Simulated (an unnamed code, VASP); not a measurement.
# Fe in VASP and in the unnamed code

```
Fe
1.0
     2.55376    0.00000    0.00000
    -1.27688    2.21162    0.00000
     0.00000    0.00000    8.34057
Fe
4
Direct
  0.00000 0.00000 0.00000
  0.00000 0.00000 0.50000
  0.33333 0.66667 0.25000
  0.66667 0.33333 0.75000
```

Alike in both runs: task relaxation of cell and atoms; functional PBE; k mesh 14 × 14 × 4; occupations fermi-dirac, width 0.1 eV; no spin polarisation.

```csv
,VASP,unnamed code
version,VASP 6.6.1,unnamed code
potentials or method,"VASP PAW PBE potentials, release 64 (Fe), cutoff 600 eV","plane waves (420 eV) with PAW, scalar-relativistic"
valence electrons in the cell,32,64
```

```tsv
	VASP	unnamed code	unnamed code less VASP
relaxed volume (Å³/atom)	10.24	10.26	+0.026
relaxed cell length with the largest relative difference (Å)	7.882	7.889	+0.0069
```

VASP's potentials hold 32 valence electrons a cell and the unnamed code's 64, so a difference there can come from the potentials and not from the codes.

Noted on VASP's run: too few bands were computed for a metal, which may touch its energy and stress.

How long it took:

- unnamed code: 59 s of wall time on 1 thread of an Intel Xeon Platinum 8259CL (Skylake/Cascade Lake), started by `dft run input.yaml --threads 1 --pin off --max-ram 3584MiB --backend cpu --events-out ev --progress --plain --runs-dir out`.

Each time is that of a single run on a host shared with other jobs, which can slow it. The unnamed code's time covers its whole relaxation, of 7 steps. The unnamed code was a development build. These times show the scale of the cost.

A closer look at the VASP input:

The output of the VASP run above holds a warning:

```
Your highest band is occupied at some k-points! Unless you are
performing a calculation for an insulator or semiconductor, without
unoccupied bands, you have included TOO FEW BANDS!! Please increase
the parameter NBANDS in file INCAR to ensure that the highest band
is unoccupied at all k-points. It is always recommended to include
a few unoccupied bands to accelerate the convergence of
molecular-dynamics runs (even for insulators or semiconductors),
since the presence of unoccupied bands improves wavefunction
prediction and helps to suppress 'band-crossings'.
```

With 20 bands the highest one wasn't always empty. A run without an empty band can't tell whether further states should be occupied, and if they should, its results are off.

So the calculation was run again with this line in the INCAR, and nothing else changed:

```
NBANDS = 28
```

The warning no longer appears.

|  | first run | second run |
| --- | --- | --- |
| relaxed volume per atom (Å³) | 10.24 | 10.24 |
| relaxed length of the third cell vector (Å) | 7.882 | 7.882 |

Here the values hardly move, which could only be known by checking.

Both runs used VASP 6.6.1, the later one in a build with local bug fixes.
